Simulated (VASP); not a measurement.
# CaScBe2 (P6_3/mmc) in VASP: further runs

CaScBe2 is run at these levels: PBE; tasks: single point, relaxation of cell and atoms.

All numbers are computed with VASP 6.6.1; they aren't measurements. Logs are shortened: lines on timing, memory, paths and dates and some standing lists are left out, and cuts for length are marked.

### Step 1. The cell of the first run

Symmetry: P6_3/mmc, No. 194, hexagonal system. Conventional cell: a = 3.515 Å, b = 3.515 Å, c = 15.650 Å, α = 90.00°, β = 90.00°, γ = 120.00°. Ca (site symmetry -6m2) has 6 Be at 2.94 Å and 6 Ca at 3.52 Å within 3.9 Å. Sc (site symmetry -3m) has 6 Be at 2.70 Å and 6 Sc at 3.52 Å within 3.6 Å. Be (site symmetry 3m) has 3 Sc at 2.70 Å and 3 Ca at 2.94 Å and 6 Be at 3.52 Å within 3.6 Å.

### Step 2. Single point, PBE

Input file INCAR:

```
ALGO = Normal
EDIFF = 1E-6
ENCUT = 520
GGA = PE
ISIF = 2
ISMEAR = 0
LASPH = True
LCHARG = True
LELF = True
LREAL = False
LVHAR = True
LWAVE = False
NBANDS = 35
NELM = 60
PREC = Accurate
SIGMA = 0.1
```

Input file KPOINTS:

```
k-points
0
Gamma
  6 6 2
```

Input file POSCAR:

```
CaScBe2
1.0
    3.5150902164      0.0000000000      0.0000000000
   -1.7575451082      3.0441574240      0.0000000000
    0.0000000000      0.0000000000     15.6495757254
Ca Sc Be
2 2 4
Direct
    0.3333333333      0.6666666667      0.7500000000
    0.6666666667      0.3333333333      0.2500000000
    0.0000000000      0.0000000000      0.5000000000
    0.0000000000      0.0000000000      0.0000000000
    0.3333333333      0.6666666667      0.3858352195
    0.6666666667      0.3333333333      0.8858352195
    0.6666666667      0.3333333333      0.6141647805
    0.3333333333      0.6666666667      0.1141647805
```

Potentials or basis: VASP PAW PBE potentials, release 64 (Ca_sv, Sc_sv, Be).

Started as:

```console
cat potpaw_PBE.64/Ca_sv/POTCAR potpaw_PBE.64/Sc_sv/POTCAR potpaw_PBE.64/Be/POTCAR > POTCAR
mpirun -np 1 vasp_std > vasp.out
```

OUTCAR:

```text
EDIFF = 1E-6
   ENCUT = 520
   GGA = PE
   ISIF = 2
   ISMEAR = 0
   LASPH = True
   LREAL = False
   NELM = 60
   PREC = Accurate

 ion  position               nearest neighbor table
   1  0.333  0.667  0.750-
   2  0.667  0.333  0.250-
   3  0.000  0.000  0.500-   5 2.70   7 2.70   7 2.70   5 2.70   7 2.70   5 2.70
   4  0.000  0.000  0.000-   6 2.70   8 2.70   6 2.70   8 2.70   6 2.70   8 2.70
   5  0.333  0.667  0.386-   3 2.70   3 2.70   3 2.70
   6  0.667  0.333  0.886-   4 2.70   4 2.70   4 2.70
   7  0.667  0.333  0.614-   3 2.70   3 2.70   3 2.70
   8  0.333  0.667  0.114-   4 2.70   4 2.70   4 2.70

  LATTYP: Found a hexagonal cell.
 ALAT       =     3.5150902164
 C/A-ratio  =     4.4521121115

  Lattice vectors:

 A1 = (   3.5150902164,   0.0000000000,   0.0000000000)
 A2 = (  -1.7575451082,   3.0441574240,   0.0000000000)
 A3 = (   0.0000000000,   0.0000000000,  15.6495757254)

Analysis of symmetry for initial positions (statically):
=====================================================================
 Subroutine PRICEL returns:
 Original cell was already a primitive cell.

 Routine SETGRP: Setting up the symmetry group for a
 hexagonal supercell.

 Subroutine GETGRP returns: Found 24 space group operations
 (whereof 12 operations were pure point group operations)
 out of a pool of 24 trial point group operations.

The static configuration has the point symmetry D_3d.
 The point group associated with its full space group is D_6h.

Analysis of symmetry for dynamics (positions and initial velocities):
=====================================================================
 Subroutine PRICEL returns:
 Original cell was already a primitive cell.

 Routine SETGRP: Setting up the symmetry group for a
 hexagonal supercell.

 Subroutine GETGRP returns: Found 24 space group operations
 (whereof 12 operations were pure point group operations)
 out of a pool of 24 trial point group operations.

The dynamic configuration has the point symmetry D_3d.
 The point group associated with its full space group is D_6h.

 Subroutine INISYM returns: Found 24 space group operations
 (whereof 12 operations are pure point group operations),
 and found     1 'primitive' translations

[... 98 lines left out ...]
   NSW    =      0    number of steps for IOM
   IBRION =     -1    ionic relax: 0-MD 1-quasi-New 2-CG
   NFREE  =      0    steps in history (QN), initial steepest desc. (CG)
   ISIF   =      2    stress and relaxation
   ISYM   =      2    0-nonsym 1-usesym 2-fastsym
   POTIM  = 0.5000    time-step for ionic-motion
   TEBEG  =    0.0;   TEEND  =   0.0 temperature during run
   PSTRESS=    0.0 pullay stress
   NELECT =      50.0000    total number of electrons
   NUPDOWN=      -1.0000    fix difference up-down
   EMIN   =  10.00;   EMAX   =-10.00  energy-range for DOS
   EFERMI =   0.00;   METHOD = LEGACY
   ISMEAR =     0;   SIGMA  =   0.10  broadening in eV -4-tet -1-fermi 0-gaus
   EFERMI_NEDOS =   21; number of points for ismear=-14 and -15
   IALGO  =     38    algorithm
   IMIX   =      4    mixing-type and parameters
     AMIX     =   0.40;   BMIX     =  1.00
     AMIX_MAG =   1.60;   BMIX_MAG =  1.00
  volume/ion in A,a.u.               =      20.93       141.26
  Fermi-wavevector in a.u.,A,eV,Ry     =   1.094199  2.067735 16.289852  1.197270
  Thomas-Fermi vector in A             =   2.230499
   LORBIT       =      0    0 simple, 1 ext, 2 COOP (PROOUT), +10 PAW based schemes
   GGA     = PE    functional components
   LHFCALC =     F    Hartree Fock is set to
   AEXX    =    0.0000 exact exchange contribution
   IVDW    =     0    specifies the selected vdW correction
   LEPSILON=     F    determine dielectric tensor
   LRPA    =     F    only Hartree local field effects (RPA)
 non-spin polarized calculation
 Gauss-broadening in eV      SIGMA  =   0.10
  energy-cutoff  :      520.00
  volume of cell :      167.46
 maximum number of plane-waves:      4583
 NGX is ok and might be reduce to    28
   NGX = 13   NGY = 13   NGZ = 59

 number of electron      49.9999999 magnetization

 Free energy of the ion-electron system (eV)
  ---------------------------------------------------
  ext. energy  EPLUGINS =         0.00000000
  ---------------------------------------------------
  free energy    TOTEN  =       -26.82958563 eV

  energy without entropy =      -26.78411035  energy(sigma->0) =      -26.80684799

 E-fermi :   2.7554     XC(G=0):  -9.0940

 val. band max:        2.7084351782   @ k =   0.1667   0.1667   0.5000
 cond. band min:       2.7724270460   @ k =   0.3333   0.3333   0.0000
 fundamental gap:      0.0639918678
 Fermi energy:         2.7553765736

 k-point     1 :       0.0000    0.0000    0.0000
  band No.  band energies     occupation
      1     -46.6114      2.00000
      2     -46.6114      2.00000
      3     -37.8448      2.00000
      4     -37.8448      2.00000
      5     -25.2993      2.00000
      6     -25.2993      2.00000
[... 521 lines left out ...]
     34       5.5290      0.00000
     35       5.6369      0.00000

------------------------ aborting loop because EDIFF is reached ----------------------------------------

  FORCE on cell =-STRESS in cart. coord.  units (eV):
  Direction    XX          YY          ZZ          XY          YZ          ZX
  --------------------------------------------------------------------------------------
  -------------------------------------------------------------------------------------
  Total        0.4548049      0.4548049      0.1684362      0.0000000      0.0000000      0.0000000
  in kB        4.3514054      4.3514054      1.6115358      0.0000000      0.0000000      0.0000000
  external PRESSURE =       3.4381155 kB  Pullay stress =       0.0000000 kB

 VOLUME and BASIS-vectors are now :
 -----------------------------------------------------------------------------
  energy-cutoff  :      520.00
  volume of cell :      167.46
      direct lattice vectors                 reciprocal lattice vectors
     3.515090216  0.000000000  0.000000000     0.284487720  0.164249062  0.000000000
    -1.757545108  3.044157424  0.000000000     0.000000000  0.328498123  0.000000000
     0.000000000  0.000000000 15.649575725     0.000000000  0.000000000  0.063899496

 POSITION                                       TOTAL-FORCE (eV/Angst)
 -----------------------------------------------------------------------------------
     -0.00000      2.02944     11.73718        -0.000000      0.000000      0.000000
      1.75755      1.01472      3.91239         0.000000     -0.000000     -0.000000
      0.00000      0.00000      7.82479        -0.000000      0.000000      0.000000
      0.00000      0.00000      0.00000        -0.000000      0.000000      0.000000
     -0.00000      2.02944      6.03816        -0.000000      0.000000     -0.002993
      1.75755      1.01472     13.86295        -0.000000      0.000000     -0.002993
      1.75755      1.01472      9.61142        -0.000000      0.000000      0.002993
     -0.00000      2.02944      1.78663        -0.000000      0.000000      0.002993
 -----------------------------------------------------------------------------------
    total drift:                               -0.000000      0.000000     -0.000000

  FREE ENERGIE OF THE ION-ELECTRON SYSTEM (eV)
  ---------------------------------------------------
  free  energy   TOTEN  =       -26.8295856344 eV

  energy  without entropy=      -26.7841103516  energy(sigma->0) =      -26.80684799
```

stdout:

```text
POSCAR found type information on POSCAR CaScBe
 POSCAR found :  3 types and       8 ions
 scaLAPACK will be used
 LDA part: xc-table for (Slater+PW92), standard interpolation
 POSCAR, INCAR and KPOINTS ok, starting setup
 FFT: planning ... GRIDC
 FFT: planning ... GRID_SOFT
 FFT: planning ... GRID
 WAVECAR not read
 entering main loop
```

It took 3 min on 1 thread of Oxide Virtual Turin-like, shared host; peak memory 0.29 GiB.

What came out:

```
Free energy            : -26.8296 eV
Pressure               : 0.3 GPa
Band gap on the k mesh : zero (bands 25 and 26 overlap by 2.02 eV)
```

Forces in eV/Å, atoms in the order of the input:
```
Ca   0.000  0.000  0.000
Ca   0.000  0.000  0.000
Sc   0.000  0.000  0.000
Sc   0.000  0.000  0.000
Be   0.000  0.000 -0.003
Be   0.000  0.000 -0.003
Be   0.000  0.000  0.003
Be   0.000  0.000  0.003
```

Levels at points of the mesh, in eV from the Fermi level:
| k point | band 22 | band 23 | band 24 | band 25 | band 26 | band 27 | band 28 | band 29 |
| --- | --- | --- | --- | --- | --- | --- | --- | --- |
| (0.00, 0.00, 0.00) | -1.22 | -0.76 | 0.77 | 1.42 | 1.42 | 1.43 | 1.43 | 2.19 |
| (0.50, 0.00, 0.00) | -1.59 | -1.11 | -1.01 | -0.37 | -0.24 | -0.07 | 0.50 | 1.30 |
| (0.00, 0.00, 0.50) | -2.17 | 0.15 | 0.15 | 1.42 | 1.42 | 1.42 | 1.42 | 2.45 |
| (0.50, 0.00, 0.50) | -1.75 | -1.05 | -1.05 | -0.34 | -0.34 | 0.23 | 0.23 | 1.36 |

### Step 3. Relaxation of cell and atoms, PBE

This run uses another cell than the first one, of 14.69 Å³/atom.

Input file INCAR:

```
ALGO = Normal
EDIFF = 1E-7
EDIFFG = -0.04
ENCUT = 600
GGA = PE
IBRION = 2
ISIF = 3
ISMEAR = 0
LASPH = T
LCHARG = F
LREAL = F
LWAVE = F
NELM = 80
NSW = 90
PREC = Accurate
SIGMA = 0.1
```

KPOINTS is that of step 2.

Input file POSCAR:

```
CaScBe2
1.0
    3.1185373424      0.0000000000      0.0000000000
   -1.5592686712      2.7007325611      0.0000000000
    0.0000000000      0.0000000000     13.9570902036
Ca Sc Be
2 2 4
Direct
    0.3333333333      0.6666666667      0.7500000000
    0.6666666667      0.3333333333      0.2500000000
    0.0000000000      0.0000000000      0.5000000000
    0.0000000000      0.0000000000      0.0000000000
    0.3333333333      0.6666666667      0.4140000000
    0.6666666667      0.3333333333      0.9140000000
    0.6666666667      0.3333333333      0.5860000000
    0.3333333333      0.6666666667      0.0860000000
```

Potentials or basis: VASP PAW PBE potentials, release 64 (Ca_sv, Sc_sv, Be).

Started as:

```console
cat potpaw_PBE.64/Ca_sv/POTCAR potpaw_PBE.64/Sc_sv/POTCAR potpaw_PBE.64/Be/POTCAR > POTCAR
mpirun -np 1 vasp_std > vasp.out
```

It took 24 min on 1 thread of Oxide Virtual Turin-like, shared host; peak memory 0.29 GiB.

Results (log left out):

```
Free energy                           : -26.8219 eV
Relaxed volume                        : 21.11 Å³/atom
Relaxed cell                          : a = 3.538 Å, b = 3.538 Å, c = 15.578 Å, α = 90.00°, β = 90.00°, γ = 120.00°
Space group after relaxing (to 0.1 Å) : P6_3/mmc (No. 194)
Energy gained by relaxing             : 932.5 meV/atom
Ionic steps                           : 15
Pressure after relaxing               : 0.0 GPa
Band gap on the k mesh                : zero (bands 25 and 26 overlap by 1.98 eV)
```

Forces in eV/Å, atoms in the order of the input:
```
Ca   0.000  0.000  0.000
Ca   0.000  0.000  0.000
Sc   0.000  0.000  0.000
Sc   0.000  0.000  0.000
Be   0.000  0.000  0.002
Be   0.000  0.000  0.002
Be   0.000  0.000 -0.002
Be   0.000  0.000 -0.002
```

Step by step:
```tsv
step	energy change (eV)	largest force (eV/Å)	pressure (GPa)	volume (Å³)
1	0.0000	3.9459	37.12	117.55
2	-7.0232	0.7019	-2.31	185.15
3	-7.0353	0.8224	-1.26	180.35
4	-7.0358	0.7850	-1.59	181.79
5	-7.1992	0.6172	-1.01	177.80
6	-7.3529	0.1458	1.09	167.78
7	-7.3553	0.1981	0.82	168.80
8	-7.3838	0.0903	-0.04	171.60
9	-7.3890	0.0221	-0.58	173.43
10	-7.4155	0.0169	-0.45	172.32
11	-7.4474	0.1419	-0.12	169.46
12	-7.4580	0.0532	0.13	168.48
13	-7.4593	0.0096	0.25	168.01
14	-7.4591	0.0056	-0.28	169.94
15	-7.4602	0.0022	0.00	168.92
```

Final structure:
```xyz
8
Lattice="3.5385 0.0000 0.0000 -1.7692 3.0644 0.0000 0.0000 0.0000 15.5782" Properties=species:S:1:pos:R:3 pbc="T T T"
Ca    0.0000    2.0429   11.6836
Ca    1.7692    1.0215    3.8945
Sc    0.0000    0.0000    7.7891
Sc    0.0000    0.0000    0.0000
Be    0.0000    2.0429    6.0135
Be    1.7692    1.0215   13.8026
Be    1.7692    1.0215    9.5647
Be    0.0000    2.0429    1.7756
```

Levels at points of the mesh, in eV from the Fermi level:
```csv
k point,band 21,band 22,band 23,band 24,band 25,band 26,band 27,band 28,band 29,band 30
"(0.00, 0.00, 0.00)",-2.97,-1.18,-0.70,0.82,1.38,1.38,1.39,1.39,2.48,2.48
"(0.50, 0.00, 0.00)",-1.93,-1.58,-1.12,-0.99,-0.37,-0.21,-0.07,0.53,1.25,1.39
"(0.00, 0.00, 0.50)",-2.13,-2.13,0.21,0.21,1.38,1.38,1.38,1.38,2.50,2.50
"(0.50, 0.00, 0.50)",-1.75,-1.75,-1.04,-1.04,-0.33,-0.33,0.25,0.25,1.32,1.32
```

Caveat: the k points lie up to 0.34 Å⁻¹ apart in the final cell, too coarse for converged energies and pressures of a metal; the volume moved by over 15 % at a fixed basis, so the end points are rough; the highest band isn't always empty, so the run may have too few bands.

The gap in the log of VASP goes by the Fermi energy; the results here count the filled bands.

Refining the calculation:

The output of one of the VASP runs behind these results (CaScBe2, PBE, 6×6×2 mesh) holds a warning:

```
Your highest band is occupied at some k-points! Unless you are
performing a calculation for an insulator or semiconductor, without
unoccupied bands, you have included TOO FEW BANDS!! Please increase
the parameter NBANDS in file INCAR to ensure that the highest band
is unoccupied at all k-points. It is always recommended to include
a few unoccupied bands to accelerate the convergence of
molecular-dynamics runs (even for insulators or semiconductors),
since the presence of unoccupied bands improves wavefunction
prediction and helps to suppress 'band-crossings'.
```

With 30 bands the highest one wasn't always empty. A run without an empty band can't tell whether further states should be occupied, and if they should, its results are off.

So the calculation was run again with this line in the INCAR, all else as before:

```
NBANDS = 42
```

The warning no longer appears.

|  | first run | second run |
| --- | --- | --- |
| energy per atom, σ → 0 (eV) | -3.3499 | -3.3499 |
| relaxed volume per atom (Å³) | 21.11 | 21.11 |
| relaxed length of the first cell vector (Å) | 3.538 | 3.538 |
| relaxed length of the third cell vector (Å) | 15.578 | 15.584 |

Here the values hardly move, which could only be known by checking.

Both runs used VASP 6.6.1, the later one in a build with local bug fixes. The second took 12 min on one core of an Intel Xeon 6975P-C, on a shared host.
